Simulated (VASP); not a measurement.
## Which face does Mo expose?

How do surface energy, work function and relaxation of Mo depend on the face?

Calculated with VASP 6.6.1; PBEsol; plane waves and PAW (Mo).

### Step 1. Starting point

Symmetry: Im-3m, No. 229, cubic system. The conventional cell has a = 3.150 Å, b = 3.150 Å, c = 3.150 Å, α = 90.00°, β = 90.00°, γ = 90.00°. Mo has 8 Mo at 2.73 Å nearest.

Structure file:

```cif
data_structure
_symmetry_space_group_name_H-M 'P 1'
_symmetry_Int_Tables_number 1
_cell_length_a 2.7280
_cell_length_b 2.7280
_cell_length_c 2.7280
_cell_angle_alpha 109.471
_cell_angle_beta 109.471
_cell_angle_gamma 109.471
_cell_volume 15.63
loop_
_atom_site_label
_atom_site_type_symbol
_atom_site_fract_x
_atom_site_fract_y
_atom_site_fract_z
_atom_site_occupancy
Mo1 Mo 0.00000 0.00000 0.00000 1
```

### Step 2. The bulk reference, job relaxation, k-mesh 17×17×17

The bulk crystal is relaxed first, so that the slabs are cut at this functional's lattice.

The input, INCAR:

```
SYSTEM = Mo
PREC = Accurate
ENCUT = 420
EDIFF = 1E-06
NELM = 120
ISMEAR = 1
SIGMA = 0.15
LREAL = .FALSE.
ALGO = Normal
GGA = PS
NBANDS = 9
LASPH = .TRUE.
LORBIT = 11
LWAVE = .FALSE.
LCHARG = .FALSE.
KPAR = 4
IBRION = 2
NSW = 30
ISIF = 3
EDIFFG = -0.01
POTIM = 0.4
```

The input, POSCAR:

```
Mo
1.0
   -1.5750000000      1.5750000000      1.5750000000
    1.5750000000     -1.5750000000      1.5750000000
    1.5750000000      1.5750000000     -1.5750000000
Mo
1
Direct
    0.0000000000      0.0000000000      0.0000000000
```

The input, KPOINTS:

```
Automatic mesh
0
Gamma
17 17 17
0 0 0
```

PAW data sets: Mo (PBE family, release 64).

Launch:

```
$ mpirun -np 4 vasp_std
```

The log of the run:

```text
[banner, memory and clock lines left out]
running    4 mpi-ranks, on    1 nodes
 distrk:  each k-point on    1 cores,    4 groups
 distr:  one band on    1 cores,    1 groups

 POSCAR found type information on POSCAR Mo
 POSCAR found :  1 types and       1 ions
|                                                                             |
|               ----> ADVICE to this user running VASP <----                  |
|                                                                             |
|     You enforced a specific xc type in the INCAR file but a different       |
|     [... a line on the potential file left out ...]
|     I HOPE YOU KNOW WHAT YOU ARE DOING!                                     |
|                                                                             |

 LDA part: xc-table for (Slater+PW92), standard interpolation
 POSCAR, INCAR and KPOINTS ok, starting setup
 FFT: planning ... GRIDC
 FFT: planning ... GRID_SOFT
 FFT: planning ... GRID
 WAVECAR not read
 entering main loop
       N       E                     dE             d eps       ncg     rms          rms(c)
DAV:   1     0.426033812447E+01    0.42603E+01   -0.25787E+03  3010   0.469E+02
DAV:   2    -0.123735611666E+02   -0.16634E+02   -0.15984E+02  3371   0.103E+02
DAV:   3    -0.126255975601E+02   -0.25204E+00   -0.25060E+00  3301   0.120E+01
DAV:   4    -0.126259116537E+02   -0.31409E-03   -0.31409E-03  3304   0.416E-01
DAV:   5    -0.126259119410E+02   -0.28733E-06   -0.28791E-06  3216   0.118E-02    0.148E+01
DAV:   6    -0.119788710396E+02    0.64704E+00   -0.76002E-01  3085   0.561E+00    0.530E+00
DAV:   7    -0.118039470995E+02    0.17492E+00   -0.47266E-01  3123   0.418E+00    0.833E-01
DAV:   8    -0.117991219187E+02    0.48252E-02   -0.43077E-03  3057   0.529E-01    0.207E-01
DAV:   9    -0.117987163346E+02    0.40558E-03   -0.27403E-04  3382   0.893E-02    0.333E-02
DAV:  10    -0.117987153113E+02    0.10233E-05   -0.10323E-05  3334   0.231E-02    0.248E-02
DAV:  11    -0.117987139451E+02    0.13662E-05   -0.39910E-07  1612   0.723E-03    0.309E-03
DAV:  12    -0.117987139997E+02   -0.54525E-07   -0.62457E-09  1542   0.709E-04
   1 F= -.11798714E+02 E0= -.11798990E+02  d E =-.117987E+02
 curvature:   0.00 expect dE= 0.000E+00 dE for cont linesearch  0.000E+00
 trial: gam= 0.00000 g(F)=  0.129E-63 g(S)=  0.615E-01 ort = 0.000E+00 (trialstep = 0.100E+01)
 search vector abs. value=  0.615E-01
 bond charge predicted
       N       E                     dE             d eps       ncg     rms          rms(c)
DAV:   1    -0.118217071624E+02   -0.22993E-01   -0.29489E+00  2985   0.130E+01    0.488E+00
DAV:   2    -0.117717782021E+02    0.49929E-01   -0.65932E-02  3153   0.205E+00    0.173E+00
DAV:   3    -0.117592156390E+02    0.12563E-01   -0.33462E-02  3128   0.113E+00    0.870E-02
DAV:   4    -0.117592229212E+02   -0.72821E-05   -0.56343E-04  3181   0.174E-01    0.334E-02
DAV:   5    -0.117592841163E+02   -0.61195E-04   -0.21312E-04  3163   0.589E-02    0.105E-02
DAV:   6    -0.117592822847E+02    0.18316E-05   -0.24304E-06  3067   0.146E-02    0.937E-03
DAV:   7    -0.117592821943E+02    0.90336E-07   -0.49107E-08  1563   0.256E-03
   2 F= -.11759282E+02 E0= -.11759668E+02  d E =0.394318E-01
[...]
3 F= -.11808715E+02 E0= -.11809032E+02  d E =-.100014E-01
 curvature:  -0.15 expect dE=-0.336E-05 dE for cont linesearch -0.336E-05
 ZBRENT: interpolating
 opt :   0.3199  next Energy=   -11.808719 (dE=-0.100E-01)
 bond charge predicted
       N       E                     dE             d eps       ncg     rms          rms(c)
DAV:   1    -0.118087218575E+02   -0.63661E-05   -0.11508E-04  2982   0.804E-02    0.299E-02
DAV:   2    -0.118087199033E+02    0.19542E-05   -0.30240E-06  2463   0.139E-02    0.108E-02
DAV:   3    -0.118087197424E+02    0.16097E-06   -0.13614E-06  1497   0.708E-03
   4 F= -.11808720E+02 E0= -.11809037E+02  d E =-.100057E-01
 curvature:  -0.14 expect dE=-0.508E-09 dE for cont linesearch -0.508E-09
 trial: gam= 0.00000 g(F)=  0.645E-64 g(S)=  0.353E-08 ort =-0.147E-04 (trialstep = 0.864E+00)
 search vector abs. value=  0.363E-08
 reached required accuracy - stopping structural energy minimisation
```

The job ended after 38 s (4 MPI ranks of AMD EPYC 7571, shared host; peak memory 0.45 GiB; 2.2 min of CPU time).

Lines that name or quote the potential files are left out of all logs, and their timing lines are given in words.

From OUTCAR (step 2):

```text
ion  position               nearest neighbor table
   1  0.000  0.000  0.000-

  LATTYP: Found a body centered cubic cell.
 ALAT       =     3.1500000000

 Subroutine GETGRP returns: Found 48 space group operations
 (whereof 48 operations were pure point group operations)

The static configuration has the point symmetry O_h .

 Found    165 irreducible k-points:

   k-points           NKPTS =    165   k-points in BZ     NKDIM =    165   number of bands    NBANDS=      9

   dimension x,y,z NGX =    18 NGY =   18 NGZ =   18
   dimension x,y,z NGXF=    36 NGYF=   36 NGZF=   36

   ENCUT  =  420.0 eV  30.87 Ry    5.56 a.u.   4.56  4.56  4.56*2*pi/ulx,y,z

   NELECT =       6.0000    total number of electrons

 k-points in reciprocal lattice and weights: Automatic mesh
   0.00000000  0.00000000  0.00000000       0.000
   0.05882353  0.00000000  0.00000000       0.002
   0.11764706  0.00000000  0.00000000       0.002
   0.17647059  0.00000000  0.00000000       0.002
   0.23529412  0.00000000  0.00000000       0.002
   0.29411765  0.00000000  0.00000000       0.002
   0.35294118  0.00000000  0.00000000       0.002
   0.41176471  0.00000000  0.00000000       0.002
   0.47058824  0.00000000  0.00000000       0.002
[...]
-0.47058824 -0.47058824  0.41176471       0.002
  -0.47058824  0.47058824  0.47058824       0.001

 average (electrostatic) potential at core
       1 -36.2988

 E-fermi :   7.0554

 k-point     1 :       0.0000    0.0000    0.0000
  band No.  band energies     occupation
      1      -0.3623      2.00000
      2       5.5546      2.00000
      3       5.5546      2.00000
      4       5.5546      2.00000
      5       8.6613     -0.00000
      6       8.6613     -0.00000
      7      23.5078      0.00000
      8      23.5078      0.00000
      9      23.5078      0.00000

 k-point     2 :       0.0588    0.0000    0.0000
  band No.  band energies     occupation
      1      -0.2092      2.00000
      2       5.4661      2.00000
      3       5.5425      2.00000
      4       5.7069      2.00000
      5       8.5332     -0.00000
      6       8.6661     -0.00000
      7      23.6188      0.00000
      8      23.7697      0.00000
      9      23.7912      0.00000

 k-point     3 :       0.1176    0.0000    0.0000
  band No.  band energies     occupation
      1       0.2256      2.00000
      2       5.2214      2.00000
      3       5.4836      2.00000
      4       6.1563      2.00000
      5       8.2602     -0.00000
      6       8.6859     -0.00000
      7      23.8582      0.00000
      8      24.4445      0.00000
      9      24.5296      0.00000

  Total        0.0001747      0.0001747      0.0001747      0.0000000      0.0000000      0.0000000
  in kB        0.0184045      0.0184045      0.0184045      0.0000000      0.0000000      0.0000000
  external PRESSURE =       0.0184045 kB  Pullay stress =       0.0000000 kB

  energy-cutoff  :      420.00
  volume of cell :       15.21
      direct lattice vectors                 reciprocal lattice vectors
    -1.560830857  1.560830857  1.560830857     0.000000000  0.320342206  0.320342206
     1.560830857 -1.560830857  1.560830857     0.320342206  0.000000000  0.320342206
     1.560830857  1.560830857 -1.560830857     0.320342206  0.320342206  0.000000000

 POSITION                                       TOTAL-FORCE (eV/Angst)
 -----------------------------------------------------------------------------------
      0.00000      0.00000      0.00000         0.000000      0.000000      0.000000
 -----------------------------------------------------------------------------------
    total drift:                                0.000000     -0.000000      0.000000

  FREE ENERGIE OF THE ION-ELECTRON SYSTEM (eV)
  ---------------------------------------------------
  free  energy   TOTEN  =       -11.8087197424 eV

  energy  without entropy=      -11.8096711567  energy(sigma->0) =      -11.80903688

 reached required accuracy - stopping structural energy minimisation

 total charge
# of ion       s       p       d       tot
------------------------------------------
    1        0.532   0.586   4.348   5.466

[... 3 further parts left out ...]
```

CONTCAR:

```
Mo
   1.00000000000000
    -1.5608308571049949    1.5608308571049949    1.5608308571049949
     1.5608308571049949   -1.5608308571049949    1.5608308571049949
     1.5608308571049949    1.5608308571049949   -1.5608308571049949
  Mo
     1
Direct
     0.0000000000000000    0.0000000000000000    0.0000000000000000
```

The PAW data sets were made with PBE, which is usual practice but a small mismatch for other functionals. The data set Mo keeps the semicore shell frozen, which is cheaper and a little less accurate. The run keeps the 48 symmetry operations of its start, so it cannot find a distortion of lower symmetry.

Step by step:

```tsv
step	energy less that of the first step (eV)	largest force (eV/Å)	pressure (GPa)	volume (Å³)
1	0.0000	0.0000	-7.47	15.63
2	0.0394	0.0000	19.30	14.35
3	-0.0100	0.0000	-0.15	15.22
4	-0.0100	0.0000	0.00	15.21
```

```tsv
conventional cell, symmetrised	before	after	change
a (Å)	3.150	3.122	-0.9 %
b (Å)	3.150	3.122	-0.9 %
c (Å)	3.150	3.122	-0.9 %
volume (Å³/atom)	15.63	15.21	-2.7 %
```

The relaxed structure:

```cif
data_structure
_symmetry_space_group_name_H-M 'P 1'
_symmetry_Int_Tables_number 1
_cell_length_a 2.7034
_cell_length_b 2.7034
_cell_length_c 2.7034
_cell_angle_alpha 109.471
_cell_angle_beta 109.471
_cell_angle_gamma 109.471
_cell_volume 15.21
loop_
_atom_site_label
_atom_site_type_symbol
_atom_site_fract_x
_atom_site_fract_y
_atom_site_fract_z
_atom_site_occupancy
Mo1 Mo 0.00000 0.00000 0.00000 1
```

Numbers from this step:

```
electronic cycles                               : 28
electrons                                       : 6
free energy (TOTEN)                             : -11.81 eV
energy at zero smearing                         : -11.81 eV
Fermi energy                                    : 7.055 eV
labelled metallic, from the levels on this mesh : yes
```

The run ended after 4 ionic steps, 0.010 eV below its first step, once forces and stress met EDIFFG = -0.01.

Energy at zero smearing: -11.80904 eV.

### Step 3. The bulk reference, job self-consistent run, k-mesh 21×21×21

The input, INCAR:

```
SYSTEM = Mo
PREC = Normal
ENCUT = 320
EDIFF = 1E-06
NELM = 120
ISMEAR = 1
SIGMA = 0.15
LREAL = .FALSE.
ALGO = Fast
GGA = PS
NBANDS = 9
LASPH = .TRUE.
LORBIT = 11
LWAVE = .FALSE.
LCHARG = .FALSE.
KPAR = 4
```

The input, POSCAR:

```
Mo
1.0
   -1.5608308571      1.5608308571      1.5608308571
    1.5608308571     -1.5608308571      1.5608308571
    1.5608308571      1.5608308571     -1.5608308571
Mo
1
Direct
    0.0000000000      0.0000000000      0.0000000000
```

The input, KPOINTS:

```
Automatic mesh
0
Gamma
21 21 21
0 0 0
```

Launch:

```
$ mpirun -np 4 vasp_std
```

The log of the run:

```text
[banner, memory and clock lines left out]
running    4 mpi-ranks, on    1 nodes
 distrk:  each k-point on    1 cores,    4 groups
 distr:  one band on    1 cores,    1 groups

 POSCAR found type information on POSCAR Mo
 POSCAR found :  1 types and       1 ions
 [... a notice as in an earlier step ...]

 LDA part: xc-table for (Slater+PW92), standard interpolation
 POSCAR, INCAR and KPOINTS ok, starting setup
 FFT: planning ... GRIDC
 FFT: planning ... GRID_SOFT
 FFT: planning ... GRID
 WAVECAR not read
 entering main loop
       N       E                     dE             d eps       ncg     rms          rms(c)
DAV:   1    -0.178068340088E+00   -0.17807E+00   -0.22149E+03  5473   0.369E+02
DAV:   2    -0.124444570992E+02   -0.12266E+02   -0.11817E+02  5692   0.872E+01
DAV:   3    -0.126035660195E+02   -0.15911E+00   -0.15855E+00  5700   0.902E+00
DAV:   4    -0.126037814997E+02   -0.21548E-03   -0.21548E-03  5767   0.300E-01
DAV:   5    -0.126037816650E+02   -0.16534E-06   -0.16471E-06  5633   0.815E-03    0.162E+01
RMM:   6    -0.119798412947E+02    0.62394E+00   -0.31074E-01  5158   0.378E+00    0.619E+00
RMM:   7    -0.118066706915E+02    0.17317E+00   -0.23977E-01  5217   0.326E+00    0.882E-01
RMM:   8    -0.118036928611E+02    0.29778E-02   -0.12245E-02  5404   0.117E+00    0.240E-01
RMM:   9    -0.118033645618E+02    0.32830E-03   -0.11171E-03  5484   0.243E-01    0.788E-02
RMM:  10    -0.118033032083E+02    0.61353E-04   -0.17697E-04  5483   0.101E-01    0.430E-02
RMM:  11    -0.118033033490E+02   -0.14067E-06   -0.61374E-06  5667   0.215E-02
   1 F= -.11803303E+02 E0= -.11803186E+02  d E =-.351162E-03
```

Wall time 11 s (4 MPI ranks); peak memory 0.37 GiB; 34 s of CPU time.

From OUTCAR (step 3):

```text
  LATTYP: Found a body centered cubic cell.
 ALAT       =     3.1216617142

The static configuration has the point symmetry O_h .

 Found    286 irreducible k-points:

   k-points           NKPTS =    286   k-points in BZ     NKDIM =    286   number of bands    NBANDS=      9

   dimension x,y,z NGX =    12 NGY =   12 NGZ =   12
   dimension x,y,z NGXF=    24 NGYF=   24 NGZF=   24

   ENCUT  =  320.0 eV  23.52 Ry    4.85 a.u.   3.94  3.94  3.94*2*pi/ulx,y,z

   NELECT =       6.0000    total number of electrons

 E-fermi :   7.0472

 k-point     1 :       0.0000    0.0000    0.0000
  band No.  band energies     occupation
      1      -0.3646      2.00000
      2       5.5613      2.00000
      3       5.5613      2.00000
      4       5.5613      2.00000
      5       8.6654     -0.00000
      6       8.6654     -0.00000
      7      23.5065      0.00000
      8      23.5065      0.00000
      9      23.5065      0.00000

 k-point     2 :       0.0476    0.0000    0.0000
  band No.  band energies     occupation
      1      -0.2638      2.00000
      2       5.5028      2.00000
      3       5.5538      2.00000
      4       5.6612      2.00000
      5       8.5791     -0.00000
      6       8.6685     -0.00000
      7      23.5810      0.00000
      8      23.6788      0.00000
      9      23.6963      0.00000

  Total       -0.0907559     -0.0907559     -0.0907559      0.0000000     -0.0000000     -0.0000000
  in kB       -9.5599969     -9.5599969     -9.5599969      0.0000000     -0.0000000     -0.0000000
  external PRESSURE =      -9.5599969 kB  Pullay stress =       0.0000000 kB

  energy-cutoff  :      320.00
  volume of cell :       15.21
      direct lattice vectors                 reciprocal lattice vectors
    -1.560830857  1.560830857  1.560830857     0.000000000  0.320342206  0.320342206
     1.560830857 -1.560830857  1.560830857     0.320342206  0.000000000  0.320342206
     1.560830857  1.560830857 -1.560830857     0.320342206  0.320342206  0.000000000

 POSITION                                       TOTAL-FORCE (eV/Angst)
 -----------------------------------------------------------------------------------
      0.00000      0.00000      0.00000        -0.000000      0.000000     -0.000000
 -----------------------------------------------------------------------------------
    total drift:                               -0.000000     -0.000000      0.000000

  FREE ENERGIE OF THE ION-ELECTRON SYSTEM (eV)
  ---------------------------------------------------
  free  energy   TOTEN  =       -11.8033033490 eV

  energy  without entropy=      -11.8029521868  energy(sigma->0) =      -11.80318629

 total charge
# of ion       s       p       d       tot
------------------------------------------
    1        0.531   0.581   4.377   5.489

[... 2 parts as in an earlier step ...]

[... 6 further parts left out ...]
```

This step gave:

| Quantity | Value |
| --- | --- |
| electronic cycles | 11 |
| free energy (TOTEN) | -11.80 eV |
| energy at zero smearing | -11.80 eV |
| Fermi energy | 7.047 eV |

Energy at zero smearing: -11.80319 eV.

The run ends at a pressure of -0.96 GPa.

(Continued in part 2 of 6.)

[Lines on the potential files, build, host, timing and source positions are cut from VASP's logs without a mark.]

[Logs are printed without paths, hosts, clocks, repeated set-up lines and the standing remarks that a program may print on its own settings, such as how far it seeks lower states.]

[Hosts, paths, dates, database ids (printed as entryN), source tags and the programs' standing remarks are cut or masked in the printed files.]

[Runs that stopped without an error message from VASP are left out.]

[In band tables of VASP the shares of atoms and orbitals are scaled to a sum of 1 inside the atoms' spheres.]
